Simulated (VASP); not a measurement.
**LiSe4: relaxation of cell and atoms with PBE+D3(BJ)**

LiSe4:

```
Li Se
1.0
     5.37752    0.00000    0.00000
     0.00000    5.37752    0.00000
     0.00000    0.00000    2.67302
Li Se
1 4
Direct
  0.50000 0.50000 0.50000
  0.25000 0.75000 0.00000
  0.25000 0.25000 0.00000
  0.75000 0.75000 0.00000
  0.75000 0.25000 0.00000
```

```
Program                : VASP 6.6.1
Task                   : relaxation of cell and atoms
Functional             : PBE
Dispersion             : D3(BJ)
Potentials or basis    : VASP PAW PBE potentials, release 64 (Li_sv, Se)
Cutoff                 : 600 eV
k mesh                 : 4 × 4 × 6
Occupations            : gaussian, width 0.1 eV
Spin                   : no spin polarisation
Dipole correction      : no
Further INCAR settings : ALGO = Fast; EDIFF = 1e-07; IBRION = 2; EDIFFG = -0.04; NSW = 90; ISIF = 3
```

```json
{
  "Relaxed volume": "21.74 Å³/atom",
  "Relaxed cell": "a = 5.407 Å, b = 5.407 Å, c = 3.718 Å, α = 90.00°, β = 90.00°, γ = 90.00°",
  "Space group after relaxing (to 0.1 Å)": "P4/mmm (No. 123)",
  "Energy gained by relaxing": "554.0 meV/atom",
  "Ionic steps": "22",
  "Pressure after relaxing": "0.0 GPa",
  "Largest force after relaxing": "0.027 eV/Å",
  "Dispersion energy per atom": "-0.332 eV"
}
```

Forces in eV/Å, atoms in the order of the input:
```
Li   0.000  0.000  0.000
Se   0.019 -0.019  0.000
Se   0.019  0.019  0.000
Se  -0.019 -0.019  0.000
Se  -0.019  0.019  0.000
```

Stress tensor (GPa, compression positive):
```
 0.12  0.00  0.00
 0.00  0.12  0.00
 0.00  0.00 -0.25
```

Step by step:
```
step  energy change (eV)  largest force (eV/Å)  pressure (GPa)  volume (Å³)
   1              0.0000                1.4184           30.46        77.30
   2             -1.7109                0.1636           -6.71       114.93
   3             -1.9957                0.3016           -0.76       101.12
   4             -1.9960                0.2915           -1.13       101.72
   5             -2.1324                0.1269           -0.43       100.79
   6             -2.4535                0.6699            4.96        97.30
   7             -2.3558                1.0826            8.90        95.61
   8             -2.4554                0.7670            5.73        96.93
   9             -2.5031                0.8412            5.77        97.73
  10             -2.5384                0.8180            5.91        98.90
  11             -2.5089                0.9689            6.66       101.09
  12             -2.5465                0.8244            6.07        99.69
  13             -2.6338                0.6628            4.21       101.89
  14             -2.7454                0.3161           -0.04       108.12
  15             -2.7474                0.2767           -0.54       109.02
  16             -2.7474                0.2685           -0.65       109.21
  17             -2.7544                0.2306           -0.53       109.10
  18             -2.7676                0.1120           -0.14       108.78
  19             -2.7561                0.1460            0.88       108.10
  20             -2.7696                0.0456            0.11       108.59
  21             -2.7696                0.0409            0.12       108.58
  22             -2.7702                0.0270            0.00       108.71
```

Final structure:
```
Li Se
1.0
     5.40715    0.00000    0.00000
     0.00000    5.40715    0.00000
     0.00000    0.00000    3.71823
Li Se
1 4
Direct
  0.50000 0.50000 0.50000
  0.24243 0.75757 0.00000
  0.24243 0.24243 0.00000
  0.75757 0.75757 0.00000
  0.75757 0.24243 0.00000
```

Levels at points of the mesh, in eV from the Fermi level:
```tsv
k point	band 9	band 10	band 11	band 12	band 13	band 14	band 15	band 16	band 17
(0.00, 0.00, 0.00)	-4.48	-2.68	-0.35	-0.35	1.68	3.09	3.09	3.63	5.02
(0.50, 0.00, 0.00)	-2.35	-1.77	-1.71	-0.71	-0.10	0.44	0.57	3.82	3.96
(0.50, 0.50, 0.00)	-1.94	-1.39	-1.30	-1.30	-1.22	-0.91	-0.90	-0.73	-0.73
(0.00, 0.00, 0.50)	-4.13	-4.13	-2.77	-2.77	-0.20	3.35	3.35	3.77	3.86
(0.50, 0.00, 0.50)	-4.15	-2.61	-2.07	-1.87	-1.66	-0.46	0.27	4.01	4.23
(0.50, 0.50, 0.50)	-3.10	-2.07	-1.83	-1.83	-1.60	-1.19	-1.07	-0.94	-0.94
```

Run time: 23 min on 1 thread of Intel(R) Xeon(R) Platinum 8259CL CPU @ 2.50GHz (Skylake/Cascade Lake), on a shared host, peak memory 0.26 GiB.

Caveat: the k points lie up to 0.29 Å⁻¹ apart in the final cell; the cutoff is under 1.25 times the usual one of these potentials, so pressure, stress and relaxed cells hold a basis-set (Pulay) error; the volume moved by over 15 % at a fixed basis, so the end points are rough; the highest band isn't always empty, so the run may have too few bands.

A second look at the settings:

The output of the VASP run above holds a warning:

```
Your highest band is occupied at some k-points! Unless you are
performing a calculation for an insulator or semiconductor, without
unoccupied bands, you have included TOO FEW BANDS!! Please increase
the parameter NBANDS in file INCAR to ensure that the highest band
is unoccupied at all k-points. It is always recommended to include
a few unoccupied bands to accelerate the convergence of
molecular-dynamics runs (even for insulators or semiconductors),
since the presence of unoccupied bands improves wavefunction
prediction and helps to suppress 'band-crossings'.
```

With 17 bands the highest one wasn't always empty. A run without an empty band can't tell whether further states should be occupied, and if they should, its results are off.

The run was repeated with this line in the INCAR, all else as before:

```
NBANDS = 24
```

The warning no longer appears.

|  | first run | second run |
| --- | --- | --- |
| relaxed volume per atom (Å³) | 21.74 | 21.74 |
| relaxed length of the first cell vector (Å) | 5.407 | 5.407 |
| relaxed length of the third cell vector (Å) | 3.718 | 3.718 |

Here the values hardly move, which could only be known by checking.

Both runs used VASP 6.6.1, the later one in a build with local bug fixes. The second took 17 min on one core of an Intel Xeon Platinum 8375C, on a shared host.

The run was launched with:

```sh
cat potpaw_PBE.64/Li_sv/POTCAR potpaw_PBE.64/Se/POTCAR > POTCAR
mpirun -np 1 vasp_std > vasp.out
```
